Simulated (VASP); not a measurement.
# Cu2O (Cuprite): structure and properties in VASP, part 5 of 5

How well does r2SCAN reproduce what experiment finds for Cu2O (Cuprite)? The cell is relaxed first, and properties follow on it. Left out of this account: 1 further run (core levels: core levels are not valid at this level). The start is a cell from a database of measured crystal structures.

VASP 6.6.1, plane waves and PAW; the level of theory is named at each step.

So far, gap on the k-mesh (eV): step 2 (full relaxation (r2SCAN)) 0.765; step 5 (density of states (r2SCAN)) 0.765; step 7 (independent-particle dielectric function (r2SCAN)) 0.765; step 8 (starting orbitals for the hybrid) 0.766.

The database entry behind the starting cell differs from later determinations by our own check (0.1 to 0.3 % short, probably kX units), so it need not match the best structure at ambient conditions.

**10. Bands along the symmetry lines (TB-mBJ)**

This step: TB-mBJ; plane waves and PAW (Cu, O) (VASP 6.6.1).

The mesh alone shows little of the dispersion and can miss band extrema, so KPOINTS_OPT adds a path through the symmetry points after the self-consistent cycle. TB-mBJ is a local potential fitted to gaps: it costs far less than a hybrid but gives no energy.

The input, INCAR:

```
SYSTEM = Cu2O
PREC = Accurate
ENCUT = 520
EDIFF = 1E-06
NELM = 150
ISMEAR = 0
SIGMA = 0.05
LREAL = .FALSE.
ALGO = Normal
METAGGA = MBJ
LASPH = .TRUE.
NBANDS = 44
LORBIT = 11
LWAVE = .FALSE.
LCHARG = .FALSE.
KPAR = 4
```

The input, POSCAR:

```
Cu2O
1.0
    4.2600000000      0.0000000000      0.0000000000
    0.0000000000      4.2600000000      0.0000000000
    0.0000000000      0.0000000000      4.2600000000
Cu O
4 2
Direct
    0.2500000000      0.2500000000      0.2500000000
    0.2500000000      0.7500000000      0.7500000000
    0.7500000000      0.7500000000      0.2500000000
    0.7500000000      0.2500000000      0.7500000000
    0.0000000000      0.0000000000      0.0000000000
    0.5000000000      0.5000000000      0.5000000000
```

The input, KPOINTS:

```
Automatic mesh
0
Gamma
5 5 5
0 0 0
```

The input, KPOINTS_OPT:

```
Line mode
16
Line-mode
Reciprocal
  0.00000000   0.00000000   0.00000000 GAMMA
  0.00000000   0.50000000   0.00000000 X

  0.00000000   0.50000000   0.00000000 X
  0.50000000   0.50000000   0.00000000 M

  0.50000000   0.50000000   0.00000000 M
  0.00000000   0.00000000   0.00000000 GAMMA

  0.00000000   0.00000000   0.00000000 GAMMA
  0.50000000   0.50000000   0.50000000 R

  0.50000000   0.50000000   0.50000000 R
  0.00000000   0.50000000   0.00000000 X

  0.50000000   0.50000000   0.00000000 M
  0.50000000   0.50000000   0.50000000 R
```

The projector-augmented-wave data sets are Cu and O (PBE family, release 64).

The run is started by

```bash
$ mpirun -np 4 vasp_std
```

Output:

```text
[... set-up lines as in an earlier step ...]
 entering main loop
       N       E                     dE             d eps       ncg     rms          rms(c)
DAV:   1     0.964541947126E+03    0.96454E+03   -0.23179E+04   888   0.194E+03
DAV:   2     0.460615308646E+03   -0.50393E+03   -0.46228E+03   880   0.402E+02
DAV:   3     0.364479901480E+03   -0.96135E+02   -0.88779E+02   940   0.194E+02
DAV:   4     0.358334725923E+03   -0.61452E+01   -0.60175E+01  1304   0.583E+01
DAV:   5     0.358260174604E+03   -0.74551E-01   -0.74483E-01  1248   0.710E+00    0.345E+01
DAV:   6     0.335061730444E+03   -0.23198E+02   -0.34815E+02  1116   0.366E+02    0.357E+01
DAV:   7     0.377154050896E+03    0.42092E+02   -0.10516E+02  1080   0.163E+02    0.105E+01
DAV:   8     0.373927765533E+03   -0.32263E+01   -0.10156E+01  1324   0.234E+01    0.107E+01
DAV:   9     0.376429266084E+03    0.25015E+01   -0.28930E+00  1220   0.142E+01    0.612E+00
DAV:  10     0.376885443667E+03    0.45618E+00   -0.33320E+00  1172   0.372E+01    0.259E+00
DAV:  11     0.377526179858E+03    0.64074E+00   -0.43942E-01  1356   0.102E+01    0.163E+00
DAV:  12     0.377541046213E+03    0.14866E-01   -0.90596E-02  1260   0.354E+00    0.176E+00
DAV:  13     0.377799262893E+03    0.25822E+00   -0.56039E-02  1204   0.317E+00    0.112E+00
DAV:  14     0.378105362306E+03    0.30610E+00   -0.25676E-02  1296   0.204E+00    0.104E+00
DAV:  15     0.378334508268E+03    0.22915E+00   -0.22298E-02  1272   0.204E+00    0.582E-01
DAV:  16     0.378476644405E+03    0.14214E+00   -0.58711E-03  1176   0.599E-01    0.487E-01
DAV:  17     0.378730678335E+03    0.25403E+00   -0.18448E-02  1180   0.121E+00    0.822E-02
DAV:  18     0.378851874503E+03    0.12120E+00   -0.58274E-03  1288   0.615E-01    0.507E-02
DAV:  19     0.378830935463E+03   -0.20939E-01   -0.17318E-03   920   0.358E-01    0.942E-02
DAV:  20     0.378818627363E+03   -0.12308E-01   -0.13034E-04  1292   0.842E-02    0.848E-02
DAV:  21     0.378819952698E+03    0.13253E-02   -0.39151E-05  1112   0.393E-02    0.850E-02
DAV:  22     0.378833685802E+03    0.13733E-01   -0.52695E-05  1236   0.782E-02    0.621E-02
DAV:  23     0.378871142281E+03    0.37456E-01   -0.24722E-04  1080   0.114E-01    0.142E-02
DAV:  24     0.378876866888E+03    0.57246E-02   -0.75698E-05  1196   0.916E-02    0.302E-02
DAV:  25     0.378876607345E+03   -0.25954E-03   -0.22786E-05  1244   0.398E-02    0.237E-02
DAV:  26     0.378867169752E+03   -0.94376E-02   -0.42074E-05  1128   0.663E-02    0.438E-02
DAV:  27     0.378867667397E+03    0.49765E-03   -0.23702E-05  1256   0.526E-02    0.311E-02
DAV:  28     0.378862557735E+03   -0.51097E-02   -0.26238E-05  1108   0.547E-02    0.482E-02
DAV:  29     0.378862092914E+03   -0.46482E-03   -0.10065E-05  1268   0.330E-02    0.412E-02
DAV:  30     0.378860147072E+03   -0.19458E-02   -0.44586E-06   792   0.217E-02    0.484E-02
[...]
DAV:  51     0.378890183362E+03    0.45046E-04   -0.11892E-09   452   0.381E-04    0.154E-04
DAV:  52     0.378890214968E+03    0.31607E-04   -0.59803E-10   440   0.186E-04    0.119E-04
DAV:  53     0.378890230978E+03    0.16010E-04   -0.19260E-10   440   0.126E-04    0.110E-04
DAV:  54     0.378890221848E+03   -0.91304E-05   -0.90568E-11   440   0.833E-05    0.127E-04
DAV:  55     0.378890238752E+03    0.16904E-04   -0.14581E-10   440   0.140E-04    0.878E-05
DAV:  56     0.378890263921E+03    0.25170E-04   -0.12202E-10   440   0.126E-04    0.579E-05
DAV:  57     0.378890291909E+03    0.27988E-04   -0.24323E-10   440   0.130E-04    0.164E-05
DAV:  58     0.378890297898E+03    0.59891E-05   -0.96203E-11   440   0.991E-05    0.292E-05
DAV:  59     0.378890303375E+03    0.54766E-05   -0.49212E-11   440   0.795E-05    0.948E-06
DAV:  60     0.378890306648E+03    0.32731E-05   -0.94014E-12   440   0.397E-05    0.107E-05
DAV:  61     0.378890310539E+03    0.38909E-05   -0.26337E-11   440   0.451E-05    0.332E-06
DAV:  62     0.378890310221E+03   -0.31797E-06   -0.12446E-11   440   0.248E-05
   1 F= 0.37889031E+03 E0= 0.37889031E+03  d E =-.153080E-20
 Start KPOINTS_OPT (optional k-point list driver)
k-point batch [1-10\96]
       N       E                     dE             ncg
DAV:   1     0.693407547768E+04    0.35071E+04      892
DAV:   2     0.213591398471E+04   -0.47982E+04      880
DAV:   3     0.121353509855E+04   -0.92238E+03      956
DAV:   4     0.115560164295E+04   -0.57933E+02     1164
DAV:   5     0.115481875626E+04   -0.78289E+00     1100
DAV:   6     0.115479065687E+04   -0.28099E-01     1320
DAV:   7     0.115478990358E+04   -0.75328E-03     1196
DAV:   8     0.115478989085E+04   -0.12738E-04     1184
DAV:   9     0.115478989060E+04   -0.24130E-06      692
[...]
k-point batch [91-96\96]
       N       E                     dE             ncg
DAV:   1     0.115523321697E+05   -0.81811E+04      528
DAV:   2     0.869963588738E+04   -0.28527E+04      536
DAV:   3     0.818270613481E+04   -0.51693E+03      564
DAV:   4     0.815659830171E+04   -0.26108E+02      688
DAV:   5     0.815611253004E+04   -0.48577E+00      736
DAV:   6     0.815609975367E+04   -0.12776E-01      784
DAV:   7     0.815609899581E+04   -0.75787E-03      816
DAV:   8     0.815609899337E+04   -0.24396E-05      520
DAV:   9     0.815609899323E+04   -0.13664E-06      448
```

Elapsed: 67 s, on 4 MPI ranks of AMD EPYC 9R45, shared host; peak memory 0.82 GiB.

OUTCAR, selected parts (step 10):

```text
   NELECT =      56.0000    total number of electrons

 E-fermi :   6.7523

 k-point     1 :       0.0000    0.0000    0.0000
  band No.  band energies     occupation
    ...
     24       4.7745      2.00000
     25       4.7745      2.00000
     26       6.4335      2.00000
     27       6.4335      2.00000
     28       6.4336      2.00000
     29       7.2329      0.00000
     30       8.2515      0.00000
     31       8.2515      0.00000
     32      15.0770      0.00000
     33      15.0770      0.00000
    ...

  Total     -345.1878748   -345.1878748   -345.1878748     -0.0000000      0.0000000      0.0000000
  in kB    -7153.8086126  -7153.8086126  -7153.8086126     -0.0000000      0.0000000      0.0000000
  external PRESSURE =   -7153.8086126 kB  Pullay stress =       0.0000000 kB

 POSITION                                       TOTAL-FORCE (eV/Angst)
 -----------------------------------------------------------------------------------
      1.06500      1.06500      1.06500        -0.000000      0.000000     -0.000000
      1.06500      3.19500      3.19500         0.000000      0.000000      0.000000
      3.19500      3.19500      1.06500         0.000000      0.000000     -0.000000
      3.19500      1.06500      3.19500         0.000000     -0.000000     -0.000000
      0.00000      0.00000      0.00000         0.000000     -0.000000      0.000000
      2.13000      2.13000      2.13000         0.000000     -0.000000      0.000000
 -----------------------------------------------------------------------------------
    total drift:                               -0.000000      0.000000      0.000000

  FREE ENERGIE OF THE ION-ELECTRON SYSTEM (eV)
  ---------------------------------------------------
  free  energy   TOTEN  =       378.8903102212 eV

  energy  without entropy=      378.8903102212  energy(sigma->0) =      378.89031022

[... 9 parts as in an earlier step ...]

[... 8 further parts left out ...]
```

This functional is a potential without an energy, so its energies, forces and stress mean nothing and are not read.

This step gave:

```yaml
scf_cycles: 62
bands: 44
irreducible_k_points: 10
fermi_energy: 6.752 eV
least_gap_on_mesh_and_path: 0.7993 eV
least_direct_gap_on_mesh_and_path: 0.7993 eV
```

The electronic bands at the labelled points (eV, zero at the valence-band top; v1 is the highest filled band, c1 the lowest empty one):

```tsv
point	v4	v3	v2	v1	c1	c2	c3	c4
Γ	-1.66	0.00	0.00	0.00	0.80	1.82	1.82	8.64
0.47 of the way	-1.71	-1.11	-0.11	-0.11	1.23	2.57	2.84	7.76
X	-1.47	-1.47	-0.31	-0.31	2.47	2.47	4.74	4.74
0.53 of the way	-1.50	-1.50	-0.47	-0.47	2.54	2.54	4.29	4.29
M	-1.48	-1.48	-0.59	-0.59	2.36	2.36	4.13	4.13
0.53 of the way	-1.72	-1.14	-0.49	-0.21	1.60	2.93	3.37	6.22
Γ	-1.66	0.00	0.00	0.00	0.80	1.82	1.82	8.64
0.53 of the way	-1.55	-0.82	-0.82	-0.47	2.23	3.55	3.55	5.01
R	-0.80	-0.56	-0.56	-0.56	2.89	2.89	2.89	5.30
0.53 of the way	-1.40	-1.28	-0.56	-0.51	2.65	3.07	3.64	4.92
X	-1.47	-1.47	-0.31	-0.31	2.47	2.47	4.74	4.74
jump to M	-1.48	-1.48	-0.59	-0.59	2.36	2.36	4.13	4.13
0.47 of the way	-1.06	-1.06	-0.69	-0.57	2.23	3.72	3.72	3.75
R	-0.80	-0.56	-0.56	-0.56	2.89	2.89	2.89	5.30
```

Of the projections kept (Cu, O), the largest for each band there; the rest of the weight can lie on other orbitals:

```tsv
point	v4	v3	v2	v1	c1	c2	c3	c4
Γ	Cu 1.00	Cu 0.87	Cu 0.87	Cu 0.87	Cu 0.88	Cu 1.00	Cu 1.00	Cu 0.67
X	Cu 0.87	Cu 0.87	Cu 0.88	Cu 0.88	Cu 0.68	Cu 0.68	Cu 1.00	Cu 1.00
M	Cu 0.87	Cu 0.87	Cu 0.89	Cu 0.89	Cu 0.90	Cu 0.90	Cu 0.56	Cu 0.56
Γ	Cu 1.00	Cu 0.87	Cu 0.87	Cu 0.87	Cu 0.88	Cu 1.00	Cu 1.00	Cu 0.67
R	Cu 0.98	Cu 0.92	Cu 0.92	Cu 0.92	Cu 0.62	Cu 0.62	Cu 0.62	Cu 0.68
X	Cu 0.87	Cu 0.87	Cu 0.88	Cu 0.88	Cu 0.68	Cu 0.68	Cu 1.00	Cu 1.00
```

The gap moves by +0.03 eV against r2SCAN.

**11. What came out**

```
relaxed volume                                             : 12.88 Å³/atom
relaxed conventional cell a, b, c                          : 4.260, 4.260, 4.260 Å
space group after relaxing, within 0.02 Å                  : Pn-3m (No. 224)
band gap                                                   : 0.765 eV, direct
gap among the points of the DOS mesh alone, an upper bound : 0.765 eV
highest zone-centre mode                                   : 649 cm⁻¹
strongest peak of ε2, mean over directions                 : 3.42 eV
band gap (HSE06)                                           : 2.05 eV, direct
band gap (TB-mBJ)                                          : 0.799 eV, direct
```

**Reading.** With r2SCAN, Cu2O (Cuprite) relaxes to 12.88 Å³/atom in space group Pn-3m (held by the symmetry of the run) and has a direct gap of 0.765 eV (2.05 eV with HSE06). Against the listed cell the volume lies under 0.05 %. Bands along the symmetry lines (r2SCAN): The path shows a direct gap of 0.77 eV (valence top at Γ, conduction bottom at Γ). Zone-centre phonons (r2SCAN): The highest mode in this list at Γ, 649.3 cm⁻¹, is mostly motion of O (77 % of the kinetic energy). Band structure (HSE06): On this path the gap is direct, 2.05 eV, with the valence top at Γ and the conduction bottom at Γ. Bands along the symmetry lines (TB-mBJ): On this path the gap is direct, 0.80 eV, with the valence top at Γ and the conduction bottom at Γ. The other levels ran on the cell relaxed with r2SCAN, and without spin-orbit coupling unless named. Semilocal functionals usually underestimate gaps. Modes at Γ alone can't show that the crystal is stable at other wave vectors, and the LO-TO splitting is not included. No search among competing phases was made, and a listed structure need not be the one stable at ambient conditions. All values are for a static lattice at zero temperature.

Calculation against experiment:

| quantity | measured | r2SCAN | HSE06 | TB-mBJ |
| --- | --- | --- | --- | --- |
| lattice constant a (Å) | 4.268 | 4.260 (-0.2 %) | - | - |
| band gap (direct gap) (eV) | 2.17 | 0.77 (-1.40 eV) | 2.05 (-0.12 eV) | 0.80 (-1.37 eV) |

Cost of the run behind each band gap, in core time: r2SCAN 7.7 min, HSE06 34 min, TB-mBJ 4.5 min.

Measured values from arxiv:1311.4701 (2013) and arxiv:2103.03167 (2021).

How well it matches: The lattice constant a is off by -0.2 %: good agreement. For the band gap, of the levels listed nearest comes HSE06 (-0.12 eV, good agreement) and farthest r2SCAN (-1.40 eV, a clear miss). Zero-point and thermal motion shift the measured gap. The grades are ours: good and fair within 0.7 and 1.5 % for the lattice constant a. For lattice constants the calculation has a static lattice, without zero-point motion or thermal expansion (measured at up to 293 K).

[Lines on the potential files, build, host, timing and source positions are cut from VASP's logs without a mark.]

[Logs are printed without paths, hosts, clocks, repeated set-up lines and the standing remarks that a program may print on its own settings, such as how far it seeks lower states.]

[Hosts, paths, dates, database ids (printed as entryN), source tags and the programs' standing remarks are cut or masked in the printed files.]

[A measured line is paired with the nearest computed mode of its activity, which favours agreement.]

[In band tables of VASP the shares of atoms and orbitals are scaled to a sum of 1 inside the atoms' spheres.]
